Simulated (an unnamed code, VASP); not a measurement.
# InP in two plane-wave programs

One calculation is typed for both programs; each brings its own data sets. How far apart do they land? The cell is taken from a series of runs on this material, whose earlier steps may have relaxed, scaled, displaced or heated it; both programs get it as it stands.

Method: plane waves, with VASP 6.6.1 beside it; PBE, in the unnamed code.

### 1. Set-up

The cell holds 2 atoms: 1 In and 1 P. Cell: a = 4.265 Å, b = 4.265 Å, c = 24.800 Å, α = 90.0°, β = 90.0°, γ = 120.0°. Vacuum lies along c.

### 2. The unnamed code: zone-centre phonons, PBE

The unnamed code runs on its PAW soft_1 files.

Second derivatives magnify differences that forces hide, and they need a tight electronic threshold.

input.yaml reads:

```yaml
crystal:
  lattice:
    - [4.2647050777, 0.0, 0.0]
    - [-2.1323525388, 3.6933429369, 0.0]
    - [0.0, 0.0, 24.8]
  atoms:
    - { symbol: In, position: [0.3333333333, 0.6666666667, 0.4124542941] }
    - { symbol: P, position: [0.6666666667, 0.3333333333, 0.3939973188] }
  periodic: [true, true, false]
kpoints:
  mp_grid: { grid: [9, 9, 1] }
hamiltonian:
  xc: pbe
  pseudopotentials: { kind: paw, paw: { folder: soft_1 } }
scf:
  occupations: { method: fixed }
output:
  eigenvalues: true
phonons:
  method: dfpt
```

The run is started by

```
$ dft run input.yaml --threads 4 --pin off --max-ram 16384MiB --backend cpu --events-out ev --progress --plain --runs-dir out
```

Numbers of over 12 decimals in the logs are rounded to 6 here.

The program printed:

```text
Engine: dft, aarch64-unknown-linux-gnu
Pseudopotentials: kind: paw
Pseudopotential: In, paw, valence charge 13, recommended cutoff 420 eV (normal), soft_1/In.paw
Pseudopotential: P, paw, valence charge 5, recommended cutoff 420 eV (normal), soft_1/P.paw
Functional definition: PBE
  parameter kappa = 0.804
  parameter beta = 0.066725
  exchange = pbe_x(kappa = kappa, mu = beta*pi^2/3)
  correlation = pbe_c(beta = beta)
Crystal: 2 atoms, lattice volume = 390.625 Å³
Basis set: ecut = 420 eV, 7613 PW (Γ), exchange–correlation on 60×60×360 points (8 copies of the dense FFT grid, shifted against one another)
Bands: 13, of which v1, the nominal top of the filled ones, is band 9 counted from 1 (8 counted from 0)
Symmetry: 6 space group operations
k-points: 25 of 81 (irreducible under 2 space group operations, time reversal used)
Non-local potential: In, projectors of the file, l = 0: 2, l = 1: 2, l = 2: 2, l = 3: 1
Non-local potential: P, projectors of the file, l = 0: 2, l = 1: 2, l = 2: 1
PAW form: soft (Blöchl's): semilocal exchange-correlation on the pseudo side does not see the compensation charge
PAW one-centre angular grid: In, 590 points (default); XC on 64 Gauss nodes
PAW one-centre angular grid: P, 110 points (default); XC on 64 Gauss nodes
Initial density: superposition of atomic densities (neutral atoms: chi_scale 0, normalization atom)
Initial wavefunctions: pseudopotential atomic-orbital guess
Functional: x = pbe(κ = 0.804, μ = 0.219515), c = pbe(β = 0.066725)
SCF iter   1: F=—  HF=-6353.844641 eV  |F-HF|=—  |Δ(HF+E_count)|=         —  Δρ=1.56e-2  dr2=2.45e0  ethr=3.10e-3  ⟨swp⟩=7.0  Hψ=2245  notcnv=0  defer=50
preconditioner: auto → none  [insulator: Δε(μ)=1.304 eV  Ē_g=13.604 eV  n_scr=12 (ndim 8)  ℏωp=8.0 eV  f_vac=0.772  ε∞_Penn≈1.3]
SCF iter   2: F=—  HF=-6353.534875 eV  |F-HF|=—  |Δ(HF+E_count)|=   3.10e-1  Δρ=1.04e-2  dr2=1.80e0  ethr=3.10e-3  ⟨swp⟩=4.7  Hψ=1053  notcnv=0  defer=45
SCF iter   3: F=—  HF=-6353.236299 eV  |F-HF|=—  |Δ(HF+E_count)|=   2.99e-1  Δρ=4.67e-3  dr2=2.18e-1  ethr=3.10e-3  ⟨swp⟩=4.7  Hψ=1087  notcnv=0  defer=50
SCF iter   4: F=—  HF=-6353.198991 eV  |F-HF|=—  |Δ(HF+E_count)|=   3.73e-2  Δρ=2.35e-3  dr2=2.11e-2  ethr=1.21e-3  ⟨swp⟩=2.5  Hψ=559  notcnv=0  defer=50
SCF iter   5: F=—  HF=-6353.200038 eV  |F-HF|=—  |Δ(HF+E_count)|=   1.05e-3  Δρ=6.00e-4  dr2=4.40e-3  ethr=1.17e-4  ⟨swp⟩=3.4  Hψ=689  notcnv=0  defer=50
SCF iter   6: F=—  HF=-6353.199286 eV  |F-HF|=—  |Δ(HF+E_count)|=   7.51e-4  Δρ=2.13e-4  dr2=5.17e-4  ethr=2.45e-5  ⟨swp⟩=3.0  Hψ=654  notcnv=0  defer=50
SCF iter   7: F=—  HF=-6353.199202 eV  |F-HF|=—  |Δ(HF+E_count)|=   8.43e-5  Δρ=3.69e-5  dr2=8.18e-6  ethr=2.87e-6  ⟨swp⟩=2.9  Hψ=664  notcnv=0  defer=50
SCF iter   8: F=—  HF=-6353.199201 eV  |F-HF|=—  |Δ(HF+E_count)|=   9.11e-7  Δρ=9.22e-6  dr2=1.29e-6  ethr=4.55e-8  ⟨swp⟩=3.6  Hψ=765  notcnv=0  defer=49
SCF iter   9: F=—  HF=-6353.199143 eV  |F-HF|=—  |Δ(HF+E_count)|=   5.82e-5  Δρ=2.42e-6  dr2=7.97e-8  ethr=7.16e-9  ⟨swp⟩=2.7  Hψ=591  notcnv=0  defer=48
SCF iter  10: F=—  HF=-6353.199143 eV  |F-HF|=—  |Δ(HF+E_count)|=   1.26e-8  Δρ=6.90e-7  dr2=5.68e-9  ethr=4.43e-10  ⟨swp⟩=3.0  Hψ=612  notcnv=0  defer=48
SCF iter  11: F=—  HF=-6353.199143 eV  |F-HF|=—  |Δ(HF+E_count)|=   1.16e-9  Δρ=1.36e-7  dr2=1.77e-10  ethr=3.16e-11  ⟨swp⟩=2.8  Hψ=604  notcnv=0  defer=48
SCF iter  12: F=-6353.199143 eV  HF=-6353.199143 eV  |F-HF|=2.00e-11  |Δ(HF+E_count)|=  1.82e-12  Δρ=4.78e-8  dr2=2.10e-11  ethr=1.00e-12  ⟨swp⟩=22.2  Hψ=3871  notcnv=0
SCF 1 converged in 12 iterations: F = -6353.199143 eV  dr2 = 2.10e-11
  greatest PAW one-centre occupation: 0.982 electrons in one spin orbital (limit 2), on the In atom at site 0 (counted from 0), in its partial waves of l = 2
DFPT response loops at Γ: preconditioner auto → none (the input reference at scf.mixing.eps_inf says where Resta's filter doesn't serve); β = 0.50; Broyden in place of MSR1
SCF converged after 12 iterations
Free energy (F): -6353.199143 eV
Harris-Foulkes:  -6353.199143 eV  (|F-HF|=2.00e-11)
Internal energy: -6353.199143 eV  (E = F + TS)
E sigma→0 (E₀):  -6353.199143 eV
Fermi energy:    -5.144673 eV
--- Per-component energies (eV) ---
  E_band       = -263.777957
  E_kinetic    = 283.895822
  E_local      = -11600.151195  (includes V_loc(G=0)·N_el)
  E_nonlocal   = 359.382095
  E_hartree    = 5562.688264
  E_xc         = -213.869135
  E_vxc        = -147.649079  (∫ρ·V_xc dr)
  E_paw        = -4767.350443  (= ΣΔE_a)
  E_vpaw       = -284.632258  (= ΣTr[D̂ρ^β])
  E_aug_tail   = 0.000147  (compensation charges beyond the density's cutoff)
  E_ewald      = 4022.205302
  E_smearing   = -0.000000  (= −TS)
  E_closure    = -0.000000  (closes the sum)
  Σ components = -6353.199143   (vs F -6353.199143, Δ=0.00e0)
--- Band table (eV; the first three rows and the last of 25) ---
  k-point 0: bands = [... 5 lower, -15.1691, -7.0307, -5.4571, -5.4571, -4.3416, -1.5555, -0.3226, -0.3226]
  k-point 1: bands = [... 5 lower, -15.0699, -7.1541, -6.2698, -5.6487, -3.4881, -1.4631 (-1.4633°), -0.4848, -0.0471]
  k-point 2: bands = [... 5 lower, -14.7859, -8.1997, -6.3349, -6.0604, -2.8738, -1.5285 (-1.5285°), -0.2301, 0.2039]
  k-point 24: bands = [... 5 lower, -14.1611, -9.6758, -7.2828, -5.6597, -2.5739, -0.9012, -0.0683, 0.8131]
  ° read free of the cell's end (the report's vacuum.weakly_bound_levels)
--- Phonons (Γ-DFPT): 4 representative perturbations + reference, on 25 of 81 k-points (Σ response iterations 18) ---
  k mesh reduced under 2 symmetry operations, with k and −k counted as one. Each operation leaves every solved perturbation unchanged. A smaller set is not used because it would not reduce the number of displacements times k-points to solve
  ASR residual: 5.475e-5 → 0.000e0 eV/Å²; symmetrization residual: 2.603e-5 eV/Å²
  ASR residual per site (eV/Å²): 2.86e-5 5.48e-5
  Γ frequencies (cm⁻¹): 0.00 0.00 0.00 122.50 322.91 322.91
  non-analytic LO–TO correction: not included (Born effective charges unavailable; polar crystals: no LO–TO splitting at Γ)
```

Run time: 17 s. Hardware: 4 threads of Arm Neoverse V2, shared host; peak memory 1 GiB.

The column dr2 measures how far the density is from self-consistency, as an energy; F and HF (Harris–Foulkes) agree once it is small.

### 3. VASP: zone-centre phonons, PBE

The same cell, functional and mesh now go to VASP, with its own data sets.

Lines of VASP's logs that name or quote its potential files are left out.

INCAR reads:

```
SYSTEM = InP
PREC = Accurate
ENCUT = 500
EDIFF = 1E-08
NELM = 120
ISMEAR = 0
SIGMA = 0.01
LREAL = .FALSE.
ALGO = Normal
GGA = PE
NBANDS = 15
LORBIT = 11
LWAVE = .FALSE.
LCHARG = .FALSE.
ISIF = 2
LDIPOL = .TRUE.
IDIPOL = 3
DIPOL = 0.5 0.5 0.403
LVHAR = .TRUE.
IBRION = 8
LASPH = .TRUE.
GGA_COMPAT = .FALSE.
EFERMI = MIDGAP
NELMDL = -8
KPAR = 2
```

POSCAR reads:

```
InP
1.0
    4.2647050777      0.0000000000      0.0000000000
   -2.1323525388      3.6933429369      0.0000000000
    0.0000000000      0.0000000000     24.8000000000
In P
1 1
Direct
    0.3333333333      0.6666666667      0.4124542941
    0.6666666667      0.3333333333      0.3939973188
```

KPOINTS reads:

```
Automatic mesh
0
Gamma
9 9 1
0 0 0
```

Potentials, in the order of the species: In_d and P (PBE family, release 64).

The run is started by

```
$ mpirun -np 2 vasp_std
```

The program printed:

```text
[banner, memory and clock lines left out]
running    2 mpi-ranks, on    1 nodes
 distrk:  each k-point on    1 cores,    2 groups
 distr:  one band on    1 cores,    1 groups

 POSCAR found type information on POSCAR InP
 POSCAR found :  2 types and       2 ions
 LDA part: xc-table for (Slater+PW92), standard interpolation
 POSCAR, INCAR and KPOINTS ok, starting setup
 FFT: planning ... GRIDC
 FFT: planning ... GRID_SOFT
 FFT: planning ... GRID
 WAVECAR not read
 entering main loop
       N       E                     dE             d eps       ncg     rms          rms(c)
DAV:   1     0.993341574611E+02    0.99334E+02   -0.64275E+03   424   0.794E+02
DAV:   2     0.193886741450E+01   -0.97395E+02   -0.95121E+02   444   0.205E+02
DAV:   3    -0.787643164097E+01   -0.98153E+01   -0.97503E+01   488   0.712E+01
DAV:   4    -0.817981288212E+01   -0.30338E+00   -0.30319E+00   437   0.169E+01
DAV:   5    -0.819384005171E+01   -0.14027E-01   -0.14023E-01   603   0.285E+00
DAV:   6    -0.819417856087E+01   -0.33851E-03   -0.33850E-03   488   0.350E-01
DAV:   7    -0.819418883587E+01   -0.10275E-04   -0.10275E-04   611   0.610E-02
DAV:   8    -0.819418906639E+01   -0.23052E-06   -0.23049E-06   551   0.874E-03    0.526E+00
DAV:   9    -0.757331827923E+01    0.62087E+00   -0.13897E+00   520   0.149E+01    0.324E+00
DAV:  10    -0.754559414599E+01    0.27724E-01   -0.36261E-01   486   0.361E+00    0.102E+00
DAV:  11    -0.753978305857E+01    0.58111E-02   -0.34021E-02   516   0.189E+00    0.548E-01
DAV:  12    -0.753718751775E+01    0.25955E-02   -0.70290E-03   500   0.654E-01    0.178E-01
DAV:  13    -0.753716621828E+01    0.21299E-04   -0.68742E-04   595   0.234E-01    0.141E-01
DAV:  14    -0.753676084148E+01    0.40538E-03   -0.38144E-04   472   0.101E-01    0.370E-02
[...]
DAV:  23    -0.753766098544E+01   -0.64634E-05   -0.13619E-07   451   0.206E-03    0.125E-03
DAV:  24    -0.753766552393E+01   -0.45385E-05   -0.16972E-07   409   0.141E-03    0.628E-04
DAV:  25    -0.753766688869E+01   -0.13648E-05   -0.33725E-08   366   0.499E-04    0.254E-04
DAV:  26    -0.753766715027E+01   -0.26158E-06   -0.34447E-09   400   0.225E-04    0.208E-04
DAV:  27    -0.753766732977E+01   -0.17950E-06   -0.44295E-09   345   0.316E-04    0.650E-05
DAV:  28    -0.753766734370E+01   -0.13935E-07   -0.39353E-11   376   0.945E-05    0.501E-05
DAV:  29    -0.753766736312E+01   -0.19418E-07   -0.18302E-10   334   0.669E-05    0.465E-05
DAV:  30    -0.753766736632E+01   -0.32035E-08    0.13353E-10   376   0.608E-05
   1 F= -.75376674E+01 E0= -.75376674E+01  d E =0.000000E+00
 Linear response reoptimize wavefunctions to high precision
DAV:   1    -0.753766736898E+01   -0.26591E-08    0.17734E-10   320   0.398E-05
DAV:   2    -0.753766736906E+01   -0.79126E-10    0.22207E-10   383   0.129E-05
 Linear response DOF=           4
 Linear response progress:
  Degree of freedom:   1/  4
       N       E                     dE             d eps       ncg     rms          rms(c)
RMM:   1    -0.233578467068E+00   -0.23358E+00   -0.13181E-01  1655   0.470E+00
RMM:   2    -0.235621569185E+00   -0.20431E-02   -0.14098E-02  2121   0.107E+00    0.109E-01
RMM:   3    -0.235570953091E+00    0.50616E-04   -0.17610E-03  2314   0.336E-01    0.610E-02
RMM:   4    -0.235376622515E+00    0.19433E-03   -0.18921E-04  2424   0.120E-01    0.343E-02
RMM:   5    -0.235323162274E+00    0.53460E-04   -0.32615E-05  2326   0.452E-02    0.676E-03
RMM:   6    -0.235319758108E+00    0.34042E-05   -0.75012E-06  2569   0.191E-02    0.204E-03
RMM:   7    -0.235326899963E+00   -0.71419E-05   -0.51844E-06  2569   0.663E-03    0.127E-03
RMM:   8    -0.235328629069E+00   -0.17291E-05   -0.22390E-06  2569   0.286E-03    0.427E-04
RMM:   9    -0.235326874457E+00    0.17546E-05   -0.61195E-07  2721   0.134E-03    0.366E-04
RMM:  10    -0.235326252620E+00    0.62184E-06   -0.37796E-07  2471   0.714E-04    0.847E-05
RMM:  11    -0.235326181779E+00    0.70841E-07   -0.27406E-07  2679   0.389E-04    0.118E-04
RMM:  12    -0.235326110693E+00    0.71086E-07    0.24586E-08  2715   0.220E-04    0.853E-05
RMM:  13    -0.235326066623E+00    0.44070E-07    0.12718E-08  2627   0.130E-04    0.570E-05
RMM:  14    -0.235326037437E+00    0.29186E-07   -0.27904E-08  2386   0.823E-05    0.140E-05
RMM:  15    -0.235326033149E+00    0.42881E-08    0.32620E-08  2594   0.563E-05    0.109E-05
 first order change of Fermi-energy  -0.13807E-03
 force on displaced ion       1 direction 1 :  -9.258   0.001   0.000
 Linear response progress:
  Degree of freedom:   2/  4
       N       E                     dE             d eps       ncg     rms          rms(c)
RMM:   1    -0.238395126183E+00   -0.23840E+00    0.48061E-02   508   0.580E+00
RMM:   2    -0.244678703197E+00   -0.62836E-02   -0.16814E-02   673   0.102E+00    0.168E-01
RMM:   3    -0.239505884079E+00    0.51728E-02   -0.54285E-03   674   0.400E-01    0.578E-02
RMM:   4    -0.238757968724E+00    0.74792E-03   -0.19654E-03   727   0.197E-01    0.428E-02
RMM:   5    -0.238845990167E+00   -0.88021E-04   -0.20636E-04   657   0.782E-02    0.194E-02
RMM:   6    -0.238989760241E+00   -0.14377E-03   -0.50962E-05   664   0.429E-02    0.114E-02
RMM:   7    -0.239215611790E+00   -0.22585E-03   -0.29739E-05   717   0.258E-02    0.643E-03
RMM:   8    -0.239315589466E+00   -0.99978E-04   -0.12895E-05   707   0.116E-02    0.273E-03
RMM:   9    -0.239360404513E+00   -0.44815E-04   -0.92747E-06   668   0.823E-03    0.165E-03
RMM:  10    -0.239368083797E+00   -0.76793E-05   -0.76835E-06   686   0.610E-03    0.923E-04
RMM:  11    -0.239370738065E+00   -0.26543E-05   -0.34536E-06   687   0.429E-03    0.442E-04
RMM:  12    -0.239364564593E+00    0.61735E-05   -0.11291E-06   750   0.235E-03    0.374E-04
RMM:  13    -0.239359655227E+00    0.49094E-05   -0.21650E-07   696   0.141E-03    0.214E-04
RMM:  14    -0.239355043982E+00    0.46112E-05   -0.24169E-07   745   0.102E-03    0.152E-04
[...]
RMM:  18    -0.239354302100E+00   -0.29215E-06   -0.22789E-09   741   0.152E-04    0.320E-05
RMM:  19    -0.239354695624E+00   -0.39352E-06   -0.17729E-09   724   0.857E-05    0.169E-05
RMM:  20    -0.239355196356E+00   -0.50073E-06   -0.26634E-09   696   0.707E-05    0.793E-06
RMM:  21    -0.239355518938E+00   -0.32258E-06   -0.55355E-10   737   0.542E-05    0.416E-06
RMM:  22    -0.239355603806E+00   -0.84868E-07    0.74540E-10   725   0.384E-05    0.543E-06
RMM:  23    -0.239355641230E+00   -0.37424E-07   -0.15002E-11   692   0.333E-05    0.274E-06
RMM:  24    -0.239355660378E+00   -0.19148E-07   -0.25785E-10   711   0.306E-05    0.179E-06
RMM:  25    -0.239355660183E+00    0.19504E-09   -0.44576E-10   710   0.286E-05    0.112E-06
 first order change of Fermi-energy   0.11238E+01
 force on displaced ion       1 direction 3 :  -0.000   0.000  -0.392
 Linear response progress:
  Degree of freedom:   3/  4
       N       E                     dE             d eps       ncg     rms          rms(c)
RMM:   1    -0.508079940839E-01   -0.50808E-01    0.37550E-02  2655   0.188E+00
RMM:   2    -0.477404643264E-01    0.30675E-02    0.23540E-03  2233   0.714E-01    0.159E-01
RMM:   3    -0.488121037664E-01   -0.10716E-02   -0.16950E-03  2193   0.263E-01    0.682E-02
RMM:   4    -0.491085140108E-01   -0.29641E-03   -0.22340E-04  2265   0.104E-01    0.212E-02
RMM:   5    -0.491582188027E-01   -0.49705E-04   -0.17014E-05  2445   0.336E-02    0.120E-02
RMM:   6    -0.491570278383E-01    0.11910E-05   -0.67278E-06  2347   0.151E-02    0.421E-03
RMM:   7    -0.491683210572E-01   -0.11293E-04   -0.74864E-07  2345   0.650E-03    0.157E-03
RMM:   8    -0.491784234744E-01   -0.10102E-04   -0.27236E-07  2523   0.323E-03    0.980E-04
RMM:   9    -0.491796499367E-01   -0.12265E-05    0.28852E-07  2519   0.158E-03    0.424E-04
RMM:  10    -0.491792643100E-01    0.38563E-06    0.50833E-07  2607   0.652E-04    0.226E-04
RMM:  11    -0.491792336698E-01    0.30640E-07   -0.17768E-07  2611   0.337E-04    0.772E-05
RMM:  12    -0.491792514183E-01   -0.17748E-07   -0.10034E-07  2796   0.133E-04    0.621E-05
RMM:  13    -0.491792568476E-01   -0.54293E-08    0.17116E-08  2652   0.540E-05    0.489E-05
 first order change of Fermi-energy   0.19018E-03
 force on displaced ion       2 direction 1 :  -9.241   0.001   0.001
 Linear response progress:
  Degree of freedom:   4/  4
       N       E                     dE             d eps       ncg     rms          rms(c)
RMM:   1    -0.588374544890E-01   -0.58837E-01    0.13363E-02   771   0.123E+00
RMM:   2    -0.586685327880E-01    0.16892E-03   -0.11103E-03   703   0.311E-01    0.819E-02
RMM:   3    -0.582474487965E-01    0.42108E-03   -0.11346E-03   698   0.166E-01    0.359E-02
RMM:   4    -0.583003982290E-01   -0.52949E-04   -0.89628E-05   735   0.639E-02    0.243E-02
RMM:   5    -0.584276252664E-01   -0.12723E-03   -0.15022E-05   644   0.274E-02    0.571E-03
RMM:   6    -0.584929994516E-01   -0.65374E-04   -0.38047E-06   710   0.141E-02    0.302E-03
RMM:   7    -0.585465053518E-01   -0.53506E-04   -0.15884E-06   650   0.711E-03    0.140E-03
RMM:   8    -0.585823609320E-01   -0.35856E-04   -0.12029E-06   669   0.500E-03    0.963E-04
RMM:   9    -0.585955035212E-01   -0.13143E-04   -0.90815E-07   693   0.288E-03    0.430E-04
RMM:  10    -0.586018193064E-01   -0.63158E-05   -0.56834E-07   665   0.181E-03    0.319E-04
RMM:  11    -0.586004763038E-01    0.13430E-05   -0.18306E-07   742   0.123E-03    0.189E-04
RMM:  12    -0.585997314678E-01    0.74484E-06    0.61227E-07   678   0.787E-04    0.117E-04
RMM:  13    -0.585970538668E-01    0.26776E-05    0.46525E-07   743   0.600E-04    0.585E-05
RMM:  14    -0.585960793864E-01    0.97448E-06    0.34124E-07   694   0.336E-04    0.492E-05
[...]
RMM:  19    -0.585954604655E-01   -0.63303E-07   -0.17649E-08   740   0.489E-05    0.102E-05
RMM:  20    -0.585956185196E-01   -0.15805E-06    0.12930E-07   747   0.330E-05    0.108E-05
RMM:  21    -0.585958064722E-01   -0.18795E-06    0.28129E-08   725   0.246E-05    0.113E-05
RMM:  22    -0.585959593634E-01   -0.15289E-06   -0.22601E-08   765   0.204E-05    0.389E-06
RMM:  23    -0.585960018712E-01   -0.42508E-07    0.34916E-09   724   0.146E-05    0.186E-06
RMM:  24    -0.585960168444E-01   -0.14973E-07   -0.11323E-08   691   0.134E-05    0.171E-06
RMM:  25    -0.585960330943E-01   -0.16250E-07   -0.84157E-09   704   0.129E-05    0.794E-07
RMM:  26    -0.585960390996E-01   -0.60052E-08    0.23929E-09   657   0.121E-05    0.522E-07
 first order change of Fermi-energy  -0.54399E+00
 force on displaced ion       2 direction 3 :   0.000  -0.000  -1.744
 Linear response finished
```

### Rerun: the dipole correction in a response run

The input of VASP's phonon run in step 3 combines linear response (IBRION = 8) with the dipole correction (LDIPOL). VASP doesn't warn of that, but in this version the combination can spoil the modes that move atoms along the normal. The modes show it: a free slab can be moved in any direction at no cost, so three of them must be zero, yet only two lie within 10 cm⁻¹ of zero.

The rerun leaves the dipole correction out. Changes to INCAR:

```diff
-LDIPOL = .TRUE.
-IDIPOL = 3
-DIPOL = 0.5 0.5 0.403
-LVHAR = .TRUE.
-KPAR = 2
+KPAR = 4
```

KPAR shares the k points among the ranks. Before and after:

| run | LDIPOL |
| --- | --- |
| first run | on |
| rerun | off |
| finite displacements | on |

The modes in cm⁻¹, with imaginary ones negative and each column sorted, so that a row need not be the same vibration throughout:

| no. | first run | rerun | finite displacements | unnamed code, unchanged |
| --- | --- | --- | --- | --- |
| 1 | -23.8 | -0.5 | -0.4 | 0.0 |
| 2 | -0.1 | -0.1 | -0.1 | 0.0 |
| 3 | -0.1 | -0.1 | -0.1 | 0.0 |
| 4 | 129.6 | 123.0 | 123.3 | 122.5 |
| 5 | 321.0 | 321.0 | 321.1 | 322.9 |
| 6 | 321.0 | 321.0 | 321.1 | 322.9 |

Finite displacements (IBRION = 6) are an independent check, and do work with the dipole correction. Row by row, the rerun and that check differ by at most 0.4 cm⁻¹. The first run was on 2 MPI ranks of Intel Xeon Platinum 8488C (Sapphire Rapids), shared host. The new runs used another build of VASP 6.6.1, on 4 MPI ranks of AMD EPYC (Zen 5) in a virtual machine, shared host.

Row by row, the first run and the rerun differ most at no. 1 (-23.8 against -0.5 cm⁻¹) and no. 4 (129.6 against 123.0 cm⁻¹). Row by row, the rerun and the unnamed code differ by at most 2.0 cm⁻¹. The new values replace the first ones. The other numbers above are still those of the first settings.

(Part 1 of 2 ends here.)

[Lines on the potential files, build, host, timing and source positions are cut from VASP's logs without a mark.]

[Logs are printed without paths, hosts, clocks, repeated set-up lines and the standing remarks that a program may print on its own settings, such as how far it seeks lower states.]

[Hosts, paths, dates, database ids (printed as entryN), source tags and the programs' standing remarks are cut or masked in the printed files.]

[VASP runs that did not converge can be left out without a line of their own.]
